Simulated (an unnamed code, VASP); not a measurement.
# Cross-check of BN between VASP and the unnamed code, part 2 of 2

One calculation is typed for both programs; each brings its own data sets. How far apart do they land? Of the first pair: The structure shown is the end of the unnamed-code relaxation below.

VASP 6.6.1 and the unnamed code.

So far: The starting structure; the unnamed code: relaxation, PBE with D3(BJ); VASP: single point, PBE with D3(BJ), pair 1; Side by side.

**5. The unnamed code: relaxation, PBE with D3(BJ)**

Level of this step: the unnamed code beside VASP: Kohn-Sham DFT, plane waves, PBE with D3(BJ) (unnamed code).

This run makes the geometry at which the two programs are then compared.

The structure compared here is the end of the unnamed-code relaxation.

The input, input.yaml:

```yaml
crystal:
  lattice:
    - [2.5, 0.0, 0.0]
    - [-1.25, 2.16506, 0.0]
    - [0.0, 0.0, 19.33]
  atoms:
    - { symbol: B, position: [0.333333, 0.666667, 0.413864] }
    - { symbol: "N", position: [0.666667, 0.333333, 0.413864] }
    - { symbol: B, position: [0.666667, 0.333333, 0.586136] }
    - { symbol: "N", position: [0.333333, 0.666667, 0.586136] }
  periodic: [true, true, false]
kpoints:
  mp_grid: { grid: [12, 12, 1] }
hamiltonian:
  xc: pbe
  dispersion: d3bj
  pseudopotentials: { kind: paw, paw: { folder: soft_1 } }
scf:
  occupations: { method: gaussian, width: 0.02 }
output:
  forces: true
  stress: true
  eigenvalues: true
relax:
  adjacent_minimum: "off"
  f_tol: 0.004
  max_steps: 80
  cell: { stress_2d_tol: 0.01 }
```

The run is started by

```sh
dft run input.yaml --threads 8 --pin off --max-ram 20480MiB --backend cpu --events-out ev --progress --plain --runs-dir out
```

Numbers of over 12 decimals in the logs are rounded to 6 here.

The log of the run:

```text
[...]
--- Relaxed structure (5 steps of the walk, 5 accepted, 2 SCFs on fresh bases) ---
[...]
cell:  # Å, volume = 165.8089 Å³
    - [2.507110, 0.0, 0]
    - [-1.253555, 2.171221, 0]
    - [0, 0, 30.460036]
  atoms:
    - { symbol: B, position: [0.333333, 0.666667, 0.262246] }
    - { symbol: N, position: [0.666667, 0.333333, 0.262196] }
    - { symbol: B, position: [0.666667, 0.333333, 0.372356] }
    - { symbol: N, position: [0.333333, 0.666667, 0.372407] }
[key lines of the parts left out:]
SCF converged after 5 iterations
Free energy (F): -1085.270214 eV
Fermi energy:    -3.609615 eV
P = ½ c Tr σ = 0.0010 N/m
```

The job ended after 4.1 s (8 threads of Arm Neoverse V1, shared host; peak memory 0.52 GiB).

**6. VASP: single point, PBE with D3(BJ), pair 2**

The same cell, functional, mesh and smearing now go to VASP, with its own data sets.

The input, INCAR:

```
SYSTEM = BN
PREC = Accurate
ENCUT = 520
EDIFF = 1E-06
NELM = 120
ISMEAR = 0
SIGMA = 0.02
LREAL = .FALSE.
ALGO = Normal
GGA = PE
IVDW = 12
NBANDS = 14
LORBIT = 11
LWAVE = .FALSE.
LCHARG = .FALSE.
ISIF = 2
LDIPOL = .TRUE.
IDIPOL = 3
DIPOL = 0.5 0.5 0.317
LVHAR = .TRUE.
LASPH = .TRUE.
GGA_COMPAT = .FALSE.
EFERMI = MIDGAP
NELMDL = -8
KPAR = 2
```

The input, POSCAR:

```
BN
1.0
    2.5071099027      0.0000000000      0.0000000000
   -1.2535549514      2.1712208659      0.0000000000
    0.0000000000      0.0000000000     30.4600355200
B N
2 2
Direct
    0.3333333333      0.6666666667      0.2622457217
    0.6666666667      0.3333333333      0.3723562960
    0.6666666667      0.3333333333      0.2621955122
    0.3333333333      0.6666666667      0.3724065055
```

The input, KPOINTS:

```
Automatic mesh
0
Gamma
12 12 1
0 0 0
```

PAW data sets: B and N (PBE family, release 64).

The run is started by

```sh
mpirun -np 2 vasp_std
```

The log of the run:

```text
[... set-up lines as in an earlier step ...]
 entering main loop
       N       E                     dE             d eps       ncg     rms          rms(c)
DAV:   1     0.143952636595E+03    0.14395E+03   -0.59358E+03   540   0.847E+02
DAV:   2    -0.204070117742E+02   -0.16436E+03   -0.14510E+03   872   0.201E+02
DAV:   3    -0.384432670134E+02   -0.18036E+02   -0.17860E+02   706   0.860E+01
DAV:   4    -0.388741416947E+02   -0.43087E+00   -0.43006E+00   712   0.166E+01
[...]
DAV:   8    -0.388830734177E+02   -0.44381E-06   -0.44371E-06   660   0.133E-02    0.113E+01
DAV:   9    -0.356183339674E+02    0.32647E+01   -0.71143E+00   706   0.200E+01    0.508E+00
DAV:  10    -0.353257170072E+02    0.29262E+00   -0.87312E-01   736   0.617E+00    0.319E+00
[... 2 cycles as in an earlier step ...]
DAV:  13    -0.351814779421E+02    0.41383E-02   -0.38519E-03   738   0.427E-01    0.822E-02
DAV:  14    -0.351792238577E+02    0.22541E-02   -0.10504E-03   742   0.213E-01    0.518E-02
DAV:  15    -0.351792782975E+02   -0.54440E-04   -0.10192E-03   700   0.172E-01    0.270E-02
DAV:  16    -0.351798097413E+02   -0.53144E-03   -0.23278E-04   634   0.838E-02    0.177E-02
DAV:  17    -0.351802530964E+02   -0.44336E-03   -0.33383E-05   640   0.360E-02    0.677E-03
[... 2 cycles as in an earlier step ...]
DAV:  20    -0.351807486113E+02   -0.48619E-04   -0.36802E-06   650   0.922E-03    0.796E-04
DAV:  21    -0.351807623141E+02   -0.13703E-04   -0.32491E-07   494   0.309E-03    0.749E-04
DAV:  22    -0.351807762321E+02   -0.13918E-04   -0.46167E-07   550   0.254E-03    0.867E-04
DAV:  23    -0.351807798166E+02   -0.35845E-05   -0.68230E-08   494   0.172E-03    0.224E-04
DAV:  24    -0.351807816966E+02   -0.18800E-05   -0.24475E-08   458   0.104E-03    0.433E-04
DAV:  25    -0.351807823820E+02   -0.68540E-06   -0.67635E-09   530   0.626E-04
   1 F= -.35602279E+02 E0= -.35602279E+02  d E =0.000000E+00
```

Parts of OUTCAR (step 6):

```text
 Edisp (eV)   -0.42150

  Total       0.10166     0.10166    -0.03523    -0.00000     0.00000    -0.00000
  in kB       0.98236     0.98236    -0.34038    -0.00000     0.00000    -0.00000
  external pressure =        0.54 kB  Pullay stress =        0.00 kB

 POSITION                                       TOTAL-FORCE (eV/Angst)
 -----------------------------------------------------------------------------------
     -0.00000      1.44748      7.98801         0.000000     -0.000000     -0.000282
      1.25355      0.72374     11.34199        -0.000000      0.000000      0.000282
      1.25355      0.72374      7.98648        -0.000000      0.000000     -0.000259
     -0.00000      1.44748     11.34352         0.000000     -0.000000      0.000259
 -----------------------------------------------------------------------------------
    total drift:                                0.000000      0.000000     -0.000017

  FREE ENERGIE OF THE ION-ELECTRON SYSTEM (eV)
  ---------------------------------------------------
  free  energy   TOTEN  =       -35.6022785579 eV

  energy  without entropy=      -35.6022785579  energy(sigma->0) =      -35.60227856

[... 2 parts as in an earlier step ...]

[... 1 further part left out ...]
[key lines of the parts left out:]
E-fermi :  -1.8406
```

The run ends at a pressure of 0.05 GPa, with forces up to 2.8e-4 eV/Å.

**7. Comparison**

What differs besides the data sets and the points named for the pairs above, as far as they apply: the unnamed code takes its cutoff from its data sets, VASP runs at 520 eV. Total energies have different zeros and are not compared.

Compared:

```tsv
quantity	unnamed code	VASP	difference
gap on the k mesh (eV)	4.508	4.504	+0.003
```

A gap on the mesh is an upper bound, since the band edges may lie between its points. Where the cell holds vacuum, a pressure given here is an average over it and none of the material.

**8. VASP: zone-centre phonons, PBE with D3(BJ)**

Second derivatives magnify differences that forces hide, and they need a tight electronic threshold.

INCAR, as its differences from that of step 6:

```diff
@@ -2,7 +2,7 @@
 PREC = Accurate
-ENCUT = 520
-EDIFF = 1E-06
+ENCUT = 600
+EDIFF = 1E-08
 NELM = 120
 ISMEAR = 0
-SIGMA = 0.02
+SIGMA = 0.01
 LREAL = .FALSE.
@@ -20,2 +20,6 @@
 LVHAR = .TRUE.
+IBRION = 6
+NFREE = 2
+POTIM = 0.015
+NSW = 1
 LASPH = .TRUE.
```

POSCAR, as its differences from that of step 6:

```diff
@@ -3,3 +3,3 @@
     2.5071099027      0.0000000000      0.0000000000
-   -1.2535549514      2.1712208659      0.0000000000
+   -1.2535549514      2.1712208658      0.0000000000
     0.0000000000      0.0000000000     30.4600355200
```

KPOINTS is that of step 6.

The run is started by

```sh
mpirun -np 2 vasp_std
```

The log of the run:

```text
[... set-up lines as in an earlier step ...]
 entering main loop
       N       E                     dE             d eps       ncg     rms          rms(c)
DAV:   1     0.151829871906E+03    0.15183E+03   -0.65180E+03   540   0.959E+02
DAV:   2    -0.197654453768E+02   -0.17160E+03   -0.14838E+03   906   0.202E+02
DAV:   3    -0.384215678827E+02   -0.18656E+02   -0.18505E+02   724   0.886E+01
DAV:   4    -0.388811445568E+02   -0.45958E+00   -0.45875E+00   718   0.171E+01
[...]
DAV:  27    -0.351873097183E+02   -0.21589E-07   -0.36128E-10   548   0.190E-04    0.591E-05
DAV:  28    -0.351873097439E+02   -0.25665E-07   -0.50005E-10   488   0.156E-04    0.209E-05
DAV:  29    -0.351873097471E+02   -0.31991E-08   -0.40273E-11   500   0.105E-04
   1 F= -.35608806E+02 E0= -.35608806E+02  d E =0.000000E+00
[... from here on, the cycles between the ionic steps are left out ...]
   2 F= -.35604195E+02 E0= -.35604195E+02  d E =0.000000E+00
   5 F= -.35607187E+02 E0= -.35607187E+02  d E =0.000000E+00
   6 F= -.35604193E+02 E0= -.35604193E+02  d E =0.000000E+00
   7 F= -.35604193E+02 E0= -.35604193E+02  d E =0.000000E+00
   8 F= -.35607169E+02 E0= -.35607169E+02  d E =0.000000E+00
   9 F= -.35607176E+02 E0= -.35607176E+02  d E =0.000000E+00
 Finite differences progress:
  Degree of freedom:   4/  4
  Displacement:        2/  2
  Total:               8/  8
```

Hardware: 2 MPI ranks of Intel Xeon Platinum 8559C (Emerald Rapids), shared host.

Parts of OUTCAR (step 8):

```text
 Edisp (eV)   -0.42208

 Edisp (eV)   -0.42092

  Total       0.05625     0.05625    -0.07385    -0.00000     0.00000    -0.00000
  in kB       0.54352     0.54352    -0.71364    -0.00000     0.00000    -0.00000
  external pressure =        0.12 kB  Pullay stress =        0.00 kB

 POSITION                                       TOTAL-FORCE (eV/Angst)
 -----------------------------------------------------------------------------------
     -0.00000      1.44748      7.98801         0.000000     -0.000000     -0.215436
      1.25355      0.72374     11.34199         0.000000      0.000000     -0.001658
      1.25355      0.72374      7.97148        -0.000000     -0.000000      0.217507
     -0.00000      1.44748     11.34352         0.000000     -0.000000     -0.000413
 -----------------------------------------------------------------------------------
    total drift:                               -0.000000      0.000000      0.000016

  FREE ENERGIE OF THE ION-ELECTRON SYSTEM (eV)
  ---------------------------------------------------
  free  energy   TOTEN  =       -35.6071763959 eV

  energy  without entropy=      -35.6071763959  energy(sigma->0) =      -35.60717640

[... 1 part as in an earlier step ...]

[... 2 further parts left out ...]
[key lines of the parts left out:]
E-fermi :  -1.8478
```

The last energy, forces, stress and levels in OUTCAR belong to the last displaced cell, not to the cell of POSCAR.

Levels, forces or a CONTCAR printed for this step are those of its last displaced cell, not of the structure at rest.

**9. The unnamed code: zone-centre phonons, PBE with D3(BJ)**

The same cell, functional and mesh now go to the unnamed code, which takes its cutoff from its data sets.

The cell is taken from a series of runs on this material, whose earlier steps may have relaxed, scaled, displaced or heated it; both programs get it as it stands.

input.yaml, the sections that differ from step 5:

```yaml
crystal:
  lattice:
    - [2.5071099027, 0.0, 0.0]
    - [-1.2535549514, 2.1712208658, 0.0]
    - [0.0, 0.0, 30.46003552]
  atoms:
    - { symbol: B, position: [0.3333333333, 0.6666666667, 0.2622457217] }
    - { symbol: "N", position: [0.6666666667, 0.3333333333, 0.2621955122] }
    - { symbol: B, position: [0.6666666667, 0.3333333333, 0.372356296] }
    - { symbol: "N", position: [0.3333333333, 0.6666666667, 0.3724065055] }
  periodic: [true, true, false]
scf:
  occupations: { method: fixed }
output:
  eigenvalues: true
phonons:
  method: dfpt
# kpoints, hamiltonian: as in step 5
# relax: removed
```

The run is started by

```sh
dft run input.yaml --threads 8 --pin off --max-ram 20480MiB --backend cpu --events-out ev --progress --plain --runs-dir out
```

The log of the run:

```text
[...]
ASR residual per site (eV/Å²): 8.88e-5 2.16e-4 8.87e-5 2.16e-4
  Γ frequencies (cm⁻¹): 0.00 0.00 0.00 29.92 29.92 76.54 798.65 802.37 1352.01 1352.01 1352.07 1352.07
  non-analytic LO–TO correction: not included (Born effective charges unavailable; polar crystals: no LO–TO splitting at Γ)
[key lines of the parts left out:]
SCF converged after 10 iterations
Free energy (F): -1085.270214 eV
Fermi energy:    -5.863408 eV
```

Wall time 12 s (8 threads of Arm Neoverse V1, shared host); peak memory 0.73 GiB.

**10. Side by side**

What differs besides the data sets and the points named for the pairs above, as far as they apply: the cutoff is 420 eV in the unnamed code and 600 eV in VASP; the unnamed code takes the dispersion share of the force constants at frozen C6 weights, VASP differentiates the full forces; VASP uses finite displacements, the unnamed code perturbation theory. Total energies have different zeros and are not compared.

The two programs side by side:

```tsv
quantity	unnamed code	VASP	difference
optical mode 1 to 2 (cm⁻¹)	29.9	28.7	+1.2
optical mode 3 (cm⁻¹)	76.5	76.3	+0.29 %
optical mode 4 (cm⁻¹)	798.6	799.4	-0.09 %
optical mode 5 (cm⁻¹)	802.4	803.1	-0.09 %
optical mode 6 to 9 (cm⁻¹)	1352.0	1351.7	+0.02 %
```

Modes are paired by rising frequency, not by their patterns, so a pair may set unlike modes beside each other; they are those without the splitting of longitudinal modes. Where the cell holds vacuum, a pressure given here is an average over it and none of the material.

**11. What came out**

| Item | Value |
| --- | --- |
| difference in gap on the k mesh (single point, PBE with D3(BJ), pair 1) | 0.0033 eV |
| difference in gap on the k mesh (single point, PBE with D3(BJ), pair 2) | 0.0033 eV |
| r.m.s. difference of the optical zone-centre modes, each program's sorted by frequency (zone-centre phonons, PBE with D3(BJ)) | 0.70 cm⁻¹ |

In words: The difference in gap on the k mesh is 0.0033 eV (single point, PBE with D3(BJ), pair 1), within the 0.08 eV picked in this series as the mark of a large difference. 4 further pairs of this series are not shown here. How closely two codes agree says nothing of how well the functional describes the real material.

[Lines on the potential files, build, host, timing and source positions are cut from VASP's logs without a mark.]

[Logs are printed without paths, hosts, clocks, repeated set-up lines and the standing remarks that a program may print on its own settings, such as how far it seeks lower states.]

[Hosts, paths, dates, database ids (printed as entryN), source tags and the programs' standing remarks are cut or masked in the printed files.]

[VASP runs that did not converge can be left out without a line of their own.]
